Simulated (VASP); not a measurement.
# GW on WSe2, part 2 of 3

Aim: the quasiparticle gap of WSe2, and what it costs to get it. The cell has space group P6_3/mmc. The start is a cell from a database of measured crystal structures.

VASP 6.6.1, plane waves and PAW; the level of theory is named at each step.

So far, gap on the k-mesh (eV): step 3 (empty bands) 0.970.

The database entry behind the starting cell differs from later determinations by our own check (a about 0.2 % long), so it need not match the best structure at ambient conditions.

## (4) G0W0, ENCUTGW 80, bands in the sums 200

This step: G0W0 on PBE, no spin polarisation; plane waves and PAW (W_sv_GW, Se_GW) (VASP 6.6.1).

One pass of GW corrects the levels to first order, with G and W from the starting orbitals.

INCAR reads:

```
SYSTEM = WSe2
PREC = Accurate
ENCUT = 340
ISMEAR = 0
SIGMA = 0.01
LREAL = .FALSE.
GGA = PE
NBANDS = 200
LASPH = .TRUE.
ALGO = EVGW0
NELMGW = 1
ENCUTGW = 80
NOMEGA = 48
PRECFOCK = Fast
NBANDSGW = 40
LWAVE = .FALSE.
LCHARG = .FALSE.
```

POSCAR reads:

```
WSe2
1.0
    3.2900000000      0.0000000000      0.0000000000
   -1.6450000000      2.8492235785      0.0000000000
    0.0000000000      0.0000000000     12.9700000000
W Se
2 4
Direct
    0.3333333333      0.6666666667      0.2500000000
    0.6666666667      0.3333333333      0.7500000000
    0.3333333333      0.6666666667      0.6210000000
    0.6666666667      0.3333333333      0.1210000000
    0.3333333333      0.6666666667      0.8790000000
    0.6666666667      0.3333333333      0.3790000000
```

KPOINTS reads:

```
Automatic mesh
0
Gamma
6 6 1
0 0 0
```

Potentials, in the order of the species: W_sv_GW and Se_GW (PBE family, release 64).

Command:

```
$ mpirun -np 8 vasp_std
```

The program printed:

```text
[banner, memory and clock lines left out]
running    8 mpi-ranks, on    1 nodes
 distrk:  each k-point on    8 cores,    1 groups
 distr:  one band on    1 cores,    8 groups

 POSCAR found type information on POSCAR W Se
 POSCAR found :  2 types and       6 ions
 [... a notice as in an earlier step ...]

|                                                                             |
|           W    W    AA    RRRRR   N    N  II  N    N   GGGG   !!!           |
|           W    W   A  A   R    R  NN   N  II  NN   N  G    G  !!!           |
|           W    W  A    A  R    R  N N  N  II  N N  N  G       !!!           |
|           W WW W  AAAAAA  RRRRR   N  N N  II  N  N N  G  GGG   !            |
|           WW  WW  A    A  R   R   N   NN  II  N   NN  G    G                |
|           W    W  A    A  R    R  N    N  II  N    N   GGGG   !!!           |
|                                                                             |
|     The default for ENCUTGWSOFT is different in this version of VASP.       |
|     please manually set ENCUTGWSOFT =80 in the INCAR file.                  |
|                                                                             |

 LDA part: xc-table for (Slater+PW92), standard interpolation
 found WAVECAR, reading the header
 POSCAR, INCAR and KPOINTS ok, starting setup
 FFT: planning ... GRIDC
 FFT: planning ... GRID_SOFT
 FFT: planning ... GRID
 reading WAVECAR
 the WAVECAR file was read successfully
 initial charge from wavefunction
 available memory per node:     85.21 GB, setting MAXMEM to     87255

 The Fermi energy was updated, please check that it is located mid-gap
 values below the HOMO (VB) or above the LUMO (CB) will cause erroneous energies
 E-fermi :   7.0740

 calculate exact exchange contribution
 the WAVEDER file was read successfully
|                                                                             |
|           W    W    AA    RRRRR   N    N  II  N    N   GGGG   !!!           |
|           W    W   A  A   R    R  NN   N  II  NN   N  G    G  !!!           |
|           W    W  A    A  R    R  N N  N  II  N N  N  G       !!!           |
|           W WW W  AAAAAA  RRRRR   N  N N  II  N  N N  G  GGG   !            |
|           WW  WW  A    A  R   R   N   NN  II  N   NN  G    G                |
|           W    W  A    A  R    R  N    N  II  N    N   GGGG   !!!           |
|                                                                             |
|     Automatic setting of frequency mesh for GW failed. Frequency mesh       |
|     properly not suitable for determining QP energies. Consider             |
|     increasing number of kpoints.                                           |
|                                                                             |

energies w=
    0.000    0.000    1.115    0.000    2.225    0.000    3.327    0.000
    4.415    0.000    5.488    0.000    6.543    0.000    7.579    0.000
    8.596    0.000    9.594    0.000   10.573    0.000   11.537    0.000
   12.487    0.000   13.426    0.000   14.357    0.000   15.283    0.000
   16.208    0.000   17.135    0.000   18.069    0.000   19.014    0.000
   19.975    0.000   20.959    0.000   21.969    0.000   23.013    0.000
   24.098    0.000   25.234    0.000   26.431    0.000   27.699    0.000
   29.053    0.000   30.510    0.000   32.089    0.000   33.818    0.000
   35.727    0.000   37.854    0.000   40.253    0.000   42.987    0.000
   46.147    0.000   49.852    0.000   54.269    0.000   59.638    0.000
   66.317    0.000   74.858    0.000   86.168    0.000  101.843    0.000
  124.972    0.000  162.430    0.000  233.207    0.000  416.243    0.000
 responsefunction array rank=     224
 LDA part: xc-table for (Slater+PW92), standard interpolation

 min. memory requirement per mpi rank    158.9 MB, per node   1270.9 MB

 allocating   6 responsefunctions rank=   224
 shmem allocating  48 responsefunctions rank=   224
 response function shared by NCSHMEM nodes    1
 Doing            6  frequencies on each core in blocks of           48
NQ=   1    0.0000    0.0000    0.0000,
|.........|.........|.........|.........|.........|.........|.........|.........
 performed        437000 updates of chi_q(r,r)
[... 19 lines left out ...]
 performed       4350000 updates of chi_q(r,r)
 total number of BLAS operations       1426.69 Gflops
NQ=   7    0.3333    0.3333    0.0000,
|.........|.........|.........|.........|.........|.........|.........|.........
 performed       4867000 updates of chi_q(r,r)
 total number of BLAS operations       1560.88 Gflops
 resolving degeneracies of screened two electron integrals

 calculate QP shifts <psi_nk| G(iteration)W_0 |psi_nk>: iteration 1
 entering main loop
```

It took 2.6 min on 8 MPI ranks of AMD EPYC 7R43, shared host; peak memory 1.4 GiB.

Parts of OUTCAR (step 4):

```text
 Found      7 irreducible k-points:

   k-points           NKPTS =      7   k-points in BZ     NKDIM =     36   number of bands    NBANDS=    200

   NELECT =      52.0000    total number of electrons

 E-fermi :   7.0740

 QP shifts <psi_nk| G(iteration)W_0 |psi_nk>: iteration 1
 for sc-GW calculations column KS-energies equals QP-energies in previous step
 and V_xc(KS)=  KS-energies - (<T + V_ion + V_H > + <T+V_H+V_ion>^1  + <V_x>^1)
 k-point   1 :       0.0000    0.0000    0.0000
  band No.  KS-energies  QP-energies   sigma(KS)   V_xc(KS)     V^pw_x(r,r')   Z            occupation Imag(sigma)
    ...
     23       5.0853       5.0465     -14.7792     -14.7294     -16.3108       0.7776       2.0000       0.2584
     24       5.4811       5.4111     -13.8496     -13.7591     -15.0551       0.7735       2.0000       0.2445
     25       5.5263       5.2271     -13.0211     -12.6404     -14.9503       0.7858       2.0000       0.2830
     26       6.5890       6.6877     -14.6896     -14.8173     -15.4326       0.7732       2.0000       0.1638
     27       9.2262       9.8929     -13.2406     -14.0948      -9.7800       0.7805       0.0000      -0.3252
     28       9.2262       9.8929     -13.2406     -14.0948      -9.7800       0.7805       0.0000      -0.3252
     29       9.2766       9.9361     -13.1560     -14.0001      -9.6666       0.7813       0.0000      -0.3292
     30       9.2766       9.9361     -13.1560     -14.0001      -9.6666       0.7813       0.0000      -0.3292
    ...

 k-point   2 :       0.1667    0.0000    0.0000
  band No.  KS-energies  QP-energies   sigma(KS)   V_xc(KS)     V^pw_x(r,r')   Z            occupation Imag(sigma)
    ...
     23       4.7428       4.4718     -13.2657     -12.9194     -15.1983       0.7824       2.0000       0.3005
     24       5.5000       5.4635     -14.1520     -14.1048     -15.3914       0.7735       2.0000       0.2450
     25       5.5424       5.2679     -13.0228     -12.6734     -14.9210       0.7857       2.0000       0.2774
     26       5.9190       5.9495     -14.3814     -14.4209     -15.4409       0.7730       2.0000       0.2118
     27       8.2379       8.7936     -12.8389     -13.5511      -9.4638       0.7802       0.0000      -0.2996
     28       8.7670       9.4597     -13.4250     -14.3094      -9.8497       0.7832       0.0000      -0.3143
     29       8.8469       9.4441     -13.2944     -14.0620      -9.9590       0.7780       0.0000      -0.3236
     30       8.9162       9.5274     -13.4497     -14.2369      -9.9530       0.7764       0.0000      -0.3435
    ...

 k-point   3 :       0.3333    0.0000    0.0000
  band No.  KS-energies  QP-energies   sigma(KS)   V_xc(KS)     V^pw_x(r,r')   Z            occupation Imag(sigma)
    ...
     23       4.8857       4.7786     -13.6925     -13.5543     -15.1654       0.7750       2.0000       0.2900
     24       4.9731       4.7688     -13.6497     -13.3878     -15.5484       0.7799       2.0000       0.2965
     25       5.1259       4.9519     -13.8361     -13.6131     -15.6776       0.7802       2.0000       0.2868
     26       5.1414       5.0677     -13.9754     -13.8802     -15.4111       0.7741       2.0000       0.2742
     27       8.1346       8.7070     -13.4339     -14.1726      -9.8952       0.7749       0.0000      -0.3141
     28       8.5040       9.1806     -14.4348     -15.3139     -10.8810       0.7696       0.0000      -0.3344
     29       8.6795       9.3715     -14.5038     -15.4030     -10.9042       0.7695       0.0000      -0.3465
     30       8.9117       9.5654     -13.9445     -14.7895     -10.2210       0.7736       0.0000      -0.3647
    ...

[... 8 parts as in an earlier step ...]

[... 4 further parts left out ...]
```

Numbers from this step:

```yaml
quasiparticle_gap_on_the_mesh: 1.355 eV
smallest_direct_quasiparticle_gap_on_the_mesh: 2.091 eV
gap_of_the_starting_orbitals_on_the_mesh: 0.9700 eV
```

GW takes the gap from 0.970 to 1.355 eV. The mesh misses a band edge: at the starting level the path gave a gap 0.02 eV smaller. Spin-orbit coupling is left out. The value holds for 200 bands, ENCUTGW = 80 eV and this mesh, and isn't shown to be converged in them. VASP warns that the automatic setting of its frequency mesh failed and advises more k points, so the value is in doubt.

## (5) Empty bands

This step: PBE, no spin polarisation; plane waves and PAW (W_sv_GW, Se_GW) (VASP 6.6.1).

The empty bands are made again, for the run that follows.

INCAR reads:

```
SYSTEM = WSe2
PREC = Accurate
ENCUT = 340
ISMEAR = 0
SIGMA = 0.01
LREAL = .FALSE.
GGA = PE
NBANDS = 320
LASPH = .TRUE.
ALGO = Exact
NELM = 1
LWAVE = .TRUE.
LCHARG = .FALSE.
LOPTICS = .TRUE.
NEDOS = 1000
CSHIFT = 0.1
```

POSCAR is that of step 4.

KPOINTS is that of step 4.

Command:

```
$ mpirun -np 8 vasp_std
```

The program printed:

```text
[banner, memory and clock lines left out]
running    8 mpi-ranks, on    1 nodes
[...]
[... a notice as in an earlier step ...]

 LDA part: xc-table for (Slater+PW92), standard interpolation
 found WAVECAR, reading the header
  number of bands has changed, file:    32 present:   320
  trying to continue reading WAVECAR, but it might fail
 POSCAR, INCAR and KPOINTS ok, starting setup
[...]
reading WAVECAR
 random initialization beyond band           32
 the WAVECAR file was read successfully
 initial charge from wavefunction
 entering main loop
       N       E                     dE             d eps       ncg     rms          rms(c)
DIA:   1    -0.472177393997E+02   -0.47218E+02    0.00000E+00     0   0.000E+00
   1 F= -.47217739E+02 E0= -.47217739E+02  d E =-.477252E-35
 writing wavefunctions
 optical routines
 imaginary and real dielectric function
 recalculating local potential from charge density
 direction            1
 direction            2
 direction            3
```

Wall time 28 s (8 MPI ranks); peak memory 1.5 GiB.

Parts of OUTCAR (step 5):

```text
  Total        1.4854047      1.4854047      2.6923927      0.0000000     -0.0000000      0.0000000
  in kB       19.5746028     19.5746028     35.4802423      0.0000000     -0.0000000      0.0000000
  external PRESSURE =      24.8764826 kB  Pullay stress =       0.0000000 kB

 POSITION                                       TOTAL-FORCE (eV/Angst)
 -----------------------------------------------------------------------------------
     -0.00000      1.89948      3.24250         0.000000     -0.000000      0.000000
      1.64500      0.94974      9.72750        -0.000000      0.000000      0.000000
     -0.00000      1.89948      8.05437        -0.000000      0.000000     -0.168388
      1.64500      0.94974      1.56937         0.000000     -0.000000     -0.168388
     -0.00000      1.89948     11.40063        -0.000000      0.000000      0.168388
      1.64500      0.94974      4.91563        -0.000000     -0.000000      0.168388
 -----------------------------------------------------------------------------------
    total drift:                               -0.000001      0.000000     -0.000000

  FREE ENERGIE OF THE ION-ELECTRON SYSTEM (eV)
  ---------------------------------------------------
  free  energy   TOTEN  =       -47.2177393997 eV

  energy  without entropy=      -47.2177393997  energy(sigma->0) =      -47.21773940

[... 1 part as in an earlier step ...]

[... 2 further parts left out ...]
[key lines of the parts left out:]
E-fermi :   6.6742
```

WAVECAR now holds 320 bands for 52 electrons.

## (6) G0W0, ENCUTGW 110, bands in the sums 320

This step: G0W0 on PBE, no spin polarisation; plane waves and PAW (W_sv_GW, Se_GW) (VASP 6.6.1).

ENCUTGW rises to 110 eV and the bands with it, to about the number of plane waves under that cutoff.

INCAR reads:

```
SYSTEM = WSe2
PREC = Accurate
ENCUT = 340
ISMEAR = 0
SIGMA = 0.01
LREAL = .FALSE.
GGA = PE
NBANDS = 320
LASPH = .TRUE.
ALGO = EVGW0
NELMGW = 1
ENCUTGW = 110
NOMEGA = 48
PRECFOCK = Fast
NBANDSGW = 40
LWAVE = .FALSE.
LCHARG = .FALSE.
```

POSCAR is that of step 5.

KPOINTS is that of step 5.

Command:

```
$ mpirun -np 8 vasp_std
```

The program printed:

```text
[banner, memory and clock lines left out]
running    8 mpi-ranks, on    1 nodes
[...]
[... a notice as in an earlier step ...]

|                                                                             |
|           W    W    AA    RRRRR   N    N  II  N    N   GGGG   !!!           |
|           W    W   A  A   R    R  NN   N  II  NN   N  G    G  !!!           |
|           W    W  A    A  R    R  N N  N  II  N N  N  G       !!!           |
|           W WW W  AAAAAA  RRRRR   N  N N  II  N  N N  G  GGG   !            |
|           WW  WW  A    A  R   R   N   NN  II  N   NN  G    G                |
|           W    W  A    A  R    R  N    N  II  N    N   GGGG   !!!           |
|                                                                             |
|     The default for ENCUTGWSOFT is different in this version of VASP.       |
|     please manually set ENCUTGWSOFT =110 in the INCAR file.                 |
|                                                                             |

[...]
total number of BLAS operations       1606.62 Gflops
NQ=   3    0.3333    0.0000    0.0000,
|.........|.........|.........|.........|.........|.........|.........|.........
 performed       3365000 updates of chi_q(r,r)
 total number of BLAS operations       2706.97 Gflops
NQ=   4    0.5000    0.0000    0.0000,
|.........|.........|.........|.........|.........|.........|.........|.........
 performed       4350000 updates of chi_q(r,r)
 total number of BLAS operations       3504.29 Gflops
NQ=   5    0.1667    0.1667    0.0000,
|.........|.........|.........|.........|.........|.........|.........|.........
 performed       5668000 updates of chi_q(r,r)
 total number of BLAS operations       4577.56 Gflops
NQ=   6    0.3333    0.1667    0.0000,
|.........|.........|.........|.........|.........|.........|.........|.........
 performed       7139000 updates of chi_q(r,r)
 total number of BLAS operations       5783.39 Gflops
NQ=   7    0.3333    0.3333    0.0000,
|.........|.........|.........|.........|.........|.........|.........|.........
 performed       7996000 updates of chi_q(r,r)
 total number of BLAS operations       6438.44 Gflops
 resolving degeneracies of screened two electron integrals

 calculate QP shifts <psi_nk| G(iteration)W_0 |psi_nk>: iteration 1
 entering main loop
[key lines of the parts left out:]
E-fermi :   7.0740
```

Run time: 4.3 min. Hardware: 8 MPI ranks; peak memory 2.2 GiB; 35 min of CPU time.

Parts of OUTCAR (step 6):

```text
 QP shifts <psi_nk| G(iteration)W_0 |psi_nk>: iteration 1
 for sc-GW calculations column KS-energies equals QP-energies in previous step
 and V_xc(KS)=  KS-energies - (<T + V_ion + V_H > + <T+V_H+V_ion>^1  + <V_x>^1)
 k-point   1 :       0.0000    0.0000    0.0000
  band No.  KS-energies  QP-energies   sigma(KS)   V_xc(KS)     V^pw_x(r,r')   Z            occupation Imag(sigma)
    ...
     23       5.0853       4.8383     -15.0478     -14.7294     -16.3108       0.7755       2.0000       0.2529
     24       5.4811       5.2511     -14.0572     -13.7591     -15.0551       0.7716       2.0000       0.2403
     25       5.5263       5.0216     -13.2845     -12.6404     -14.9503       0.7836       2.0000       0.2787
     26       6.5890       6.4955     -14.9385     -14.8173     -15.4326       0.7708       2.0000       0.1581
     27       9.2262       9.6909     -13.4975     -14.0948      -9.7800       0.7780       0.0000      -0.3288
     28       9.2262       9.6909     -13.4975     -14.0948      -9.7800       0.7780       0.0000      -0.3288
     29       9.2766       9.7332     -13.4138     -14.0001      -9.6666       0.7788       0.0000      -0.3329
     30       9.2766       9.7332     -13.4138     -14.0001      -9.6666       0.7788       0.0000      -0.3329
    ...

[... 1 part as in an earlier step ...]

[... 2 further parts left out ...]
[key lines of the parts left out:]
E-fermi :   7.0740
```

The gap is now 1.389 eV, +33 meV against the GW run before. The mesh misses a band edge: at the starting level the path gave a gap 0.02 eV smaller. Spin-orbit coupling is left out. VASP warns that the automatic setting of its frequency mesh failed and advises more k points, so the value is in doubt.

## Correction: the frequency grid was too coarse

The log of the run of step 4 flags a fault:

```text
 -----------------------------------------------------------------------------
|                                                                             |
|           W    W    AA    RRRRR   N    N  II  N    N   GGGG   !!!           |
|           W    W   A  A   R    R  NN   N  II  NN   N  G    G  !!!           |
|           W    W  A    A  R    R  N N  N  II  N N  N  G       !!!           |
|           W WW W  AAAAAA  RRRRR   N  N N  II  N  N N  G  GGG   !            |
|           WW  WW  A    A  R   R   N   NN  II  N   NN  G    G                |
|           W    W  A    A  R    R  N    N  II  N    N   GGGG   !!!           |
|                                                                             |
|     Automatic setting of frequency mesh for GW failed. Frequency mesh       |
|     properly not suitable for determining QP energies. Consider             |
|     increasing number of kpoints.                                           |
|                                                                             |
 -----------------------------------------------------------------------------
```

NOMEGA = 48 has to cover frequencies up to 416 eV, and near 10 eV its points are 0.98 eV apart. Its first step, 1.11 eV, is too large beside a starting gap of 0.97 eV. The warning suggests more k points, but the grid itself can be refined on the same mesh. A coarse grid also brings a wide broadening, because the default CSHIFT goes as OMEGAMAX/NOMEGA, and that shifts the quasiparticle levels.

The cure is more frequencies, with the end of the grid's dense part (OMEGAMAX) set by hand. CSHIFT is fixed as well, or the broadening would change with every grid. After a fresh ground state and empty bands, the GW step runs with these changes:

```diff
-NOMEGA = 48
+NOMEGA = 384
+MAXMEM = 1400
+OMEGAMAX = 30
+CSHIFT = 0.2
```

MAXMEM only caps each rank's memory. Started by `mpirun -np 8 vasp_std`, it gives these band edges in OUTCAR:

```text
 k-point   1 :       0.0000    0.0000    0.0000
  band No.  KS-energies  QP-energies   sigma(KS)   V_xc(KS)     V^pw_x(r,r')   Z            occupation Imag(sigma)
    ...
     26       6.5890       6.7260     -14.6358     -14.8173     -15.4326       0.7548       2.0000       0.0191
    ...
 k-point   5 :       0.1667    0.1667    0.0000
  band No.  KS-energies  QP-energies   sigma(KS)   V_xc(KS)     V^pw_x(r,r')   Z            occupation Imag(sigma)
    ...
     27       7.5590       7.9208     -12.8751     -13.3491      -9.5667       0.7632       0.0000      -0.0346
```

All runs of the test:

| run | NOMEGA | OMEGAMAX (eV) | CSHIFT (eV) | spacing near 10 eV (eV) | grid warning | gap (eV) | wall time |
| --- | --- | --- | --- | --- | --- | --- | --- |
| first run | 48 | default | default | 0.98 | yes | 1.355 | 2.6 min |
| the same again | 48 | default | default | 0.98 | yes | 1.355 | 1.7 min |
| test | 192 | 30 | 0.4 | 0.31 | no | 1.208 | 1.8 min |
| test | 192 | 30 | 0.2 | 0.31 | no | 1.198 | 1.7 min |
| rerun | 384 | 30 | 0.2 | 0.15 | no | 1.195 | 2 min |

Doubling the grid from 192 to 384 points moves the gap by 3 meV, and the warning is gone. Halving the broadening from 0.4 to 0.2 eV moves it by 10 meV. So the frequency integration is now good to about 0.02 eV. The first run was on 8 MPI ranks of AMD EPYC 7R43 (Zen 3), shared host. The new runs used another build of VASP 6.6.1, on 8 MPI ranks of AMD EPYC (Zen 3) in a virtual machine, shared host.

Each of these GW runs was repeated in this way:

| run | first gap (eV) | rerun (eV) | change (eV) | direct gap (eV) | NOMEGA | last doubling (eV) | wall time, on various hosts |
| --- | --- | --- | --- | --- | --- | --- | --- |
| G0W0 on PBE, 200 bands, ENCUTGW 80 eV (step 4) | 1.355 | 1.195 | -0.160 | 2.091 → 1.935 | 48 → 384 | -0.003 | 2.6 min (8 ranks) → 2 min (8 ranks) |
| G0W0 on PBE, 320 bands, ENCUTGW 110 eV (step 6) | 1.389 | 1.229 | -0.160 | 2.090 → 1.932 | 48 → 384 | -0.003 | 4.3 min (8 ranks) → 2.8 min (8 ranks) |

The coarse grids put every gap about 0.16 eV too high. The reruns' values replace them. Differences between these gaps change by up to 0.001 eV. Any other number above that rests on the quasiparticle levels is still that of the coarse grid. The reruns keep the bands, response cutoff and k mesh of the first, so they say nothing about convergence in those.

(Continued in part 3 of 3.)

[Lines on the potential files, build, host, timing and source positions are cut from VASP's logs without a mark.]

[Logs are printed without paths, hosts, clocks, repeated set-up lines and the standing remarks that a program may print on its own settings, such as how far it seeks lower states.]

[Hosts, paths, dates, database ids (printed as entryN), source tags and the programs' standing remarks are cut or masked in the printed files.]

[Pressures printed for these runs are not shown converged in the cutoff: they can be off by several GPa and have the wrong sign.]
